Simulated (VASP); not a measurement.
# MgC2 (P4_2/mnm) in VASP: further runs, part 2 of 2

VASP 6.6.1. Earlier steps stand in the parts before.

### Step 4. Single point, revPBE+D4

This run uses another cell than the first one, of 13.75 Å³/atom, 1.039 times its volume.

The input, INCAR:

```
PREC = Accurate ; ENCUT = 520
EDIFF = 1E-6 ; ISMEAR = 0
SIGMA = 0.01 ; LREAL = F
LASPH = T ; NELM = 100
ALGO = Normal ; ISIF = 2
LWAVE = F ; LCHARG = F
GGA = RE ; IVDW = 13
NBANDS = 19
```

The input, KPOINTS:

```
Automatic mesh
0
Gamma
  7 7 6
```

The input, POSCAR:

```
MgC2
1.0
    4.0282628877      0.0000000000      0.0000000000
    0.0000000000      4.0282628877      0.0000000000
    0.0000000000      0.0000000000      5.0848998910
Mg C
2 4
Direct
    0.0000000000      0.0000000000      0.5000000000
    0.5000000000      0.5000000000      0.0000000000
    0.3876550000      0.6123450000      0.5000000000
    0.6123450000      0.3876550000      0.5000000000
    0.8876550000      0.8876550000      0.0000000000
    0.1123450000      0.1123450000      0.0000000000
```

Potentials or basis: VASP PAW PBE potentials, release 64 (Mg, C).

Run with:

```console
$ cat potpaw_PBE.64/Mg/POTCAR potpaw_PBE.64/C/POTCAR > POTCAR
$ mpirun -np 1 vasp_std > vasp.out
```

OUTCAR:

```text
PREC = Accurate
   ENCUT = 520
   EDIFF = 1E-6
   ISMEAR = 0
   LREAL = F
   LASPH = T
   NELM = 100
   ISIF = 2
   GGA = RE
   IVDW = 13

 ion  position               nearest neighbor table
   1  0.000  0.000  0.500-   3 2.21   4 2.21   5 2.62   6 2.62   5 2.62   6 2.62
   2  0.500  0.500  0.000-   5 2.21   6 2.21   3 2.62   4 2.62   3 2.62   4 2.62
   3  0.388  0.612  0.500-   4 1.28   1 2.21   2 2.62   2 2.62
   4  0.612  0.388  0.500-   3 1.28   1 2.21   2 2.62   2 2.62
   5  0.888  0.888  0.000-   6 1.28   2 2.21   1 2.62   1 2.62
   6  0.112  0.112  0.000-   5 1.28   2 2.21   1 2.62   1 2.62

  LATTYP: Found a simple tetragonal cell.
 ALAT       =     4.0282628877
 C/A-ratio  =     1.2623058705

  Lattice vectors:

 A1 = (   4.0282628877,   0.0000000000,   0.0000000000)
 A2 = (   0.0000000000,   4.0282628877,   0.0000000000)
 A3 = (   0.0000000000,   0.0000000000,   5.0848998910)

Analysis of symmetry for initial positions (statically):
=====================================================================
 Subroutine PRICEL returns:
 Original cell was already a primitive cell.

 Routine SETGRP: Setting up the symmetry group for a
 simple tetragonal supercell.

 Subroutine GETGRP returns: Found 16 space group operations
 (whereof  8 operations were pure point group operations)
 out of a pool of 16 trial point group operations.

The static configuration has the point symmetry D_2h.
 The point group associated with its full space group is D_4h.

Analysis of symmetry for dynamics (positions and initial velocities):
=====================================================================
 Subroutine PRICEL returns:
 Original cell was already a primitive cell.

 Routine SETGRP: Setting up the symmetry group for a
 simple tetragonal supercell.

 Subroutine GETGRP returns: Found 16 space group operations
 (whereof  8 operations were pure point group operations)
 out of a pool of 16 trial point group operations.

The dynamic configuration has the point symmetry D_2h.
 The point group associated with its full space group is D_4h.

[... 131 lines left out ...]
   GGA     = RE    functional components
   LHFCALC =     F    Hartree Fock is set to
   AEXX    =    0.0000 exact exchange contribution
   IVDW    =    13    specifies the selected vdW correction
   LEPSILON=     F    determine dielectric tensor
   LRPA    =     F    only Hartree local field effects (RPA)
 non-spin polarized calculation
 Gauss-broadening in eV      SIGMA  =   0.01
  energy-cutoff  :      520.00
  volume of cell :       82.51
 maximum number of plane-waves:      2258
 NGX is ok and might be reduce to    30
   NGX = 15   NGY = 15   NGZ = 19

 number of electron      20.0000000 magnetization

 Free energy of the ion-electron system (eV)
  ---------------------------------------------------
  ext. energy  EPLUGINS =         0.00000000
  ---------------------------------------------------
  free energy    TOTEN  =       -35.72731324 eV

  energy without entropy =      -35.72731324  energy(sigma->0) =      -35.72731324

 E-fermi :   0.9477     XC(G=0):  -9.1362

 val. band max:        0.8748594997   @ k =   0.4286   0.4286   0.5000
 cond. band min:       3.5687956743   @ k =   0.0000   0.0000   0.0000
 fundamental gap:      2.6939361746
 Fermi energy:         0.9477017218

 k-point     1 :       0.0000    0.0000    0.0000
  band No.  band energies     occupation
      1     -11.7794      2.00000
      2     -11.0025      2.00000
      3      -2.2993      2.00000
      4      -2.2631      2.00000
      5      -2.2631      2.00000
      6      -1.9370      2.00000
[... 505 lines left out ...]
      6      -0.8493      2.00000
[... 11 lines left out ...]
     18      11.3673      0.00000
     19      11.7091      0.00000

 [... further k-points ...]

------------------------ aborting loop because EDIFF is reached ----------------------------------------

  DFT-D4 for vdW energy calculation

  Edisp (eV):   -2.09534

  FORCE on cell =-STRESS in cart. coord.  units (eV):
  Direction    XX          YY          ZZ          XY          YZ          ZX
  --------------------------------------------------------------------------------------
  -------------------------------------------------------------------------------------
  Total      -5.23634    -5.23634    -2.72192     0.00000     0.00000     0.00000
  in kB    -101.67638  -101.67638   -52.85274     0.00000     0.00000     0.00000
  external pressure =      -85.40 kB  Pullay stress =        0.00 kB

 VOLUME and BASIS-vectors are now :
 -----------------------------------------------------------------------------
  energy-cutoff  :      520.00
  volume of cell :       82.51
      direct lattice vectors                 reciprocal lattice vectors
     4.028262888  0.000000000  0.000000000     0.248245963  0.000000000  0.000000000
     0.000000000  4.028262888  0.000000000     0.000000000  0.248245963  0.000000000
     0.000000000  0.000000000  5.084899891     0.000000000  0.000000000  0.196660706

 POSITION                                       TOTAL-FORCE (eV/Angst)
 -----------------------------------------------------------------------------------
      0.00000      0.00000      2.54245         0.000000     -0.000000      0.000000
      2.01413      2.01413      0.00000         0.000000     -0.000000      0.000000
      1.56158      2.46669      2.54245         0.848766     -0.848766     -0.000000
      2.46669      1.56158      2.54245        -0.848766      0.848766      0.000000
      3.57571      3.57571      0.00000         0.848766      0.848766      0.000000
      0.45256      0.45256      0.00000        -0.848766     -0.848766     -0.000000
 -----------------------------------------------------------------------------------
    total drift:                               -0.000000     -0.000000      0.000000

  FREE ENERGIE OF THE ION-ELECTRON SYSTEM (eV)
  ---------------------------------------------------
  free  energy   TOTEN  =       -37.8226573956 eV

  energy  without entropy=      -37.8226573956  energy(sigma->0) =      -37.82265740
```

OSZICAR:

```text
N       E                     dE             d eps       ncg     rms          rms(c)
DAV:   1     0.425023296338E+02    0.42502E+02   -0.81268E+03  1520   0.874E+02
DAV:   2    -0.359283933093E+02   -0.78431E+02   -0.74755E+02  2002   0.156E+02
DAV:   3    -0.408931393347E+02   -0.49647E+01   -0.49268E+01  1873   0.384E+01
DAV:   4    -0.409467107910E+02   -0.53571E-01   -0.53527E-01  1884   0.485E+00
DAV:   5    -0.409474578353E+02   -0.74704E-03   -0.74696E-03  1864   0.548E-01    0.112E+01
DAV:   6    -0.361987427106E+02    0.47487E+01   -0.73052E+00  1679   0.142E+01    0.527E+00
DAV:   7    -0.357222897386E+02    0.47645E+00   -0.25148E+00  1960   0.858E+00    0.244E+00
DAV:   8    -0.357360310587E+02   -0.13741E-01   -0.16622E-01  1891   0.222E+00    0.499E-01
DAV:   9    -0.357265209150E+02    0.95101E-02   -0.30708E-02  1702   0.947E-01    0.210E-01
DAV:  10    -0.357272293425E+02   -0.70843E-03   -0.21679E-03  1917   0.280E-01    0.526E-02
DAV:  11    -0.357273149475E+02   -0.85605E-04   -0.18105E-04  1751   0.884E-02    0.168E-02
DAV:  12    -0.357273119347E+02    0.30128E-05   -0.52776E-06  1979   0.139E-02    0.704E-03
DAV:  13    -0.357273133275E+02   -0.13928E-05   -0.39317E-06  1895   0.126E-02    0.130E-03
DAV:  14    -0.357273132402E+02    0.87281E-07   -0.32703E-07   961   0.373E-03
   1 F= -.37822657E+02 E0= -.37822657E+02  d E =-.694255E-27
```

stdout:

```text
POSCAR found type information on POSCAR MgC
 POSCAR found :  2 types and       6 ions
 scaLAPACK will be used
 -----------------------------------------------------------------------------
|                                                                             |
|                                                                             |
|     You enforced a specific xc type in the INCAR file but a different [...] |
|     I HOPE YOU KNOW WHAT YOU ARE DOING!                                     |
|                                                                             |
 -----------------------------------------------------------------------------

 LDA part: xc-table for (Slater+PW92), standard interpolation
 POSCAR, INCAR and KPOINTS ok, starting setup
 FFT: planning ... GRIDC
 FFT: planning ... GRID_SOFT
 FFT: planning ... GRID
 WAVECAR not read
 entering main loop
```

It took 36 s on 1 thread of Intel Xeon Platinum 8488C (Sapphire Rapids), shared host; peak memory 0.21 GiB.

What came out:

```
Free energy                : -37.8227 eV
Pressure                   : -8.5 GPa
Largest force              : 1.200 eV/Å
Band gap on the k mesh     : 2.69 eV, indirect (least direct gap 3.01 eV)
Dispersion energy per atom : -0.349 eV
```

Forces in eV/Å, atoms in the order of the input:
```
Mg   0.000  0.000  0.000
Mg   0.000  0.000  0.000
C    0.849 -0.849  0.000
C   -0.849  0.849  0.000
C    0.849  0.849  0.000
C   -0.849 -0.849  0.000
```

Levels at points of the mesh, in eV from the valence-band top:
| k point | band 6 | band 7 | band 8 | band 9 | band 10 | band 11 | band 12 | band 13 | band 14 | band 15 |
| --- | --- | --- | --- | --- | --- | --- | --- | --- | --- | --- |
| (0.00, 0.00, 0.00) | -2.81 | -1.29 | -0.36 | -0.31 | -0.31 | 2.69 | 5.15 | 5.48 | 5.48 | 6.74 |
| (0.00, 0.00, 0.50) | -3.02 | -0.60 | -0.60 | -0.28 | -0.28 | 3.69 | 3.69 | 5.59 | 5.59 | 8.72 |

Caveat: the PAW data sets were made with another functional, which shifts forces and pressure a little. revPBE gaps usually lie below the measured ones, often by a third to a half.

### Step 5. Single point, PBE

This run uses another cell than the first one, of 12.45 Å³/atom, 0.941 times its volume.

The input, INCAR:

```
  ALGO = Normal
  EDIFF = 1E-6
  ENCUT = 600
  GGA = PE
  GGA_COMPAT = F
  ISIF = 2
  ISMEAR = -1
  LASPH = T
  LCHARG = T
  LELF = T
  LREAL = F
  LVHAR = T
  LWAVE = F
  NBANDS = 27
  NELM = 120
  PREC = Accurate
  SIGMA = 0.05
```

The input, KPOINTS:

```
k-points
0
Gamma
  5 5 5
```

The input, POSCAR:

```
MgC2
1.0
    3.9507770000      0.0000000000      0.0000000000
    0.0000000000      3.9507770000      0.0000000000
    0.0000000000      0.0000000000      4.7876054400
Mg C
2 4
Direct
    0.0000000000      0.0000000000      0.5000000000
    0.5000000000      0.5000000000      0.0000000000
    0.3876550000      0.6123450000      0.5000000000
    0.1123450000      0.1123450000      0.0000000000
    0.6123450000      0.3876550000      0.5000000000
    0.8876550000      0.8876550000      0.0000000000
```

Potentials or basis: VASP PAW PBE potentials, release 64 (Mg_sv, C).

Run with:

```console
$ cat potpaw_PBE.64/Mg_sv/POTCAR potpaw_PBE.64/C/POTCAR > POTCAR
$ mpirun -np 1 vasp_std > vasp.out
```

Run time: 17 s. Hardware: 1 thread of Intel Xeon 6975P-C (Granite Rapids), shared host; peak memory 0.2 GiB.

It converged, with:

| Property | Result |
| --- | --- |
| Free energy | -37.3701 eV |
| Pressure | 2.3 GPa |
| Largest force | 0.107 eV/Å |
| Band gap on the k mesh | 2.44 eV, indirect (least direct gap 2.77 eV) |

Forces on the atoms (eV/Å):
```
Mg   0.000  0.000  0.000
Mg   0.000  0.000  0.000
C    0.076 -0.076  0.000
C   -0.076 -0.076  0.000
C   -0.076  0.076  0.000
C    0.076  0.076  0.000
```

Stress tensor (GPa, compression positive):
```
0.98 0.00 0.00
0.00 0.98 0.00
0.00 0.00 4.82
```

Levels at points of the mesh, in eV from the valence-band top:
```
           k point  band 16  band 17  band 18  band 19  band 20  band 21
(0.00, 0.00, 0.00)    -0.50    -0.33    -0.33     2.44     5.47     5.49
```

Caveat: the cutoff is under 1.25 times the usual one of these potentials, so pressure, stress and relaxed cells hold a basis-set (Pulay) error.

### Step 6. Single point, LDA

This run uses another cell than the first one, of 9.76 Å³/atom, 0.738 times its volume.

The input, INCAR:

```
  PREC = Accurate
  ENCUT = 600
  EDIFF = 1E-6
  ISMEAR = -1
  SIGMA = 0.05
  LREAL = False
  LASPH = True
  NELM = 120
  ALGO = Normal
  ISIF = 2
  LWAVE = False
  LCHARG = False
  NBANDS = 27
  GGA_COMPAT = False
```

The input, KPOINTS:

```
regular mesh
0
Gamma
  5 5 5
```

The input, POSCAR:

```
MgC2
1.0
    3.6621138177      0.0000000000      0.0000000000
    0.0000000000      3.6621138177      0.0000000000
    0.0000000000      0.0000000000      4.3671175330
Mg C
2 4
Direct
    0.0000000000      0.0000000000      0.5000000000
    0.5000000000      0.5000000000      0.0000000000
    0.3818367251      0.6181632749      0.5000000000
    0.1181632749      0.1181632749      0.0000000000
    0.6181632749      0.3818367251      0.5000000000
    0.8818367251      0.8818367251      0.0000000000
```

Potentials or basis: VASP PAW LDA potentials, release 64 (Mg_sv, C).

Run with:

```console
$ cat potpaw_LDA.64/Mg_sv/POTCAR potpaw_LDA.64/C/POTCAR > POTCAR
$ mpirun -np 1 vasp_std > vasp.out
```

Wall time 15 s (1 thread of Intel Xeon 6975P-C (Granite Rapids), shared host); peak memory 0.16 GiB.

The run converged. Its results:

```yaml
Free_energy: -39.8219 eV
Pressure: 30.3 GPa
Largest_force: 0.075 eV/Å
Band_gap_on_the_k_mesh: 1.27 eV, indirect (least direct gap 1.59 eV)
```

Forces on the atoms (eV/Å):
```
Mg   0.000  0.000  0.000
Mg   0.000  0.000  0.000
C   -0.053  0.053  0.000
C    0.053  0.053  0.000
C    0.053 -0.053  0.000
C   -0.053 -0.053  0.000
```

Stress tensor (GPa, compression positive):
```
30.42  0.00  0.00
 0.00 30.42  0.00
 0.00  0.00 30.17
```

Levels at points of the mesh, in eV from the valence-band top:
| k point | band 16 | band 17 | band 18 | band 19 | band 20 | band 21 |
| --- | --- | --- | --- | --- | --- | --- |
| (0.00, 0.00, 0.00) | -0.63 | -0.32 | -0.32 | 1.27 | 5.19 | 5.19 |

Caveat: the cutoff is under 1.25 times the usual one of these potentials, so pressure, stress and relaxed cells hold a basis-set (Pulay) error. Expect the measured gap to be larger: semilocal functionals such as LDA lack the derivative discontinuity.

### Step 7. Summary

```csv
level,potentials or basis,cell,k mesh,cutoff (eV),smearing,second run,gap on the mesh (eV),pressure (GPa),largest force (eV/Å)
revPBE+D4,"VASP PAW PBE potentials, release 64 (Mg, C)","a = 3.977, b = 3.977, c = 5.020 Å, 6 atoms",7 × 7 × 6,520,gaussian 0.01 eV,-,2.65,-4.2,0.23
revPBE+D4,"VASP PAW PBE potentials, release 64 (Mg, C)","a = 4.003, b = 4.003, c = 5.053 Å, 6 atoms",7 × 7 × 6,520,gaussian 0.01 eV,-,2.67,-6.6,0.74
revPBE+D4,"VASP PAW PBE potentials, release 64 (Mg, C)","a = 4.028, b = 4.028, c = 5.085 Å, 6 atoms",7 × 7 × 6,520,gaussian 0.01 eV,-,2.69,-8.5,1.20
PBE,"VASP PAW PBE potentials, release 64 (Mg_sv, C)","a = 3.951, b = 3.951, c = 4.788 Å, 6 atoms",5 × 5 × 5,600,fermi-dirac 0.05 eV,valence_matched,2.44,2.3,0.11
LDA,"VASP PAW LDA potentials, release 64 (Mg_sv, C)","a = 3.662, b = 3.662, c = 4.367 Å, 6 atoms",5 × 5 × 5,600,fermi-dirac 0.05 eV,valence_matched,1.27,30.3,0.07
```

Alike in all rows: task single point; no spin polarisation.

Caveats: the PAW data sets were made with another functional, which shifts forces and pressure a little (some runs); the cutoff is under 1.25 times the usual one of these potentials, so pressure, stress and relaxed cells hold a basis-set (Pulay) error (some runs).

Absolute energies hang on the potentials; compare differences alone.

In VASP's log, the TOTEN of an electronic step leaves out the dispersion correction, which the final TOTEN includes.

A second look at the settings:

A setting needs another look in some of the VASP runs behind these results. With these potentials the plane-wave cutoff is too low for an accurate stress. An incomplete basis shows most in the stress, where it acts as a false pressure (Pulay stress), and so also in a relaxed cell. The usual choice for stresses is about 1.3 times the largest ENMAX.

Each run in the table below was done again with the change shown and all else as before. No other runs are compared here.

| run | change | quantity | first run | second run |
| --- | --- | --- | --- | --- |
| MgC2, LDA, 5×5×5 mesh, Mg_sv | ENCUT 600 → 650 | pressure (GPa) | 30.34 | 30.07 |
| MgC2, PBE, 5×5×5 mesh, Mg_sv | ENCUT 600 → 650 | pressure (GPa) | 2.26 | 2.06 |

As far as this setting goes, the second runs' values are the better ones. The other settings and the input cells are as before, and weren't tested. What the text above works out from the first values needs another look.

All runs used VASP 6.6.1, the later ones in a build with local bug fixes that don't change this comparison. The second runs took 13 s to 36 s each on one core of an Intel Xeon, on a shared host.
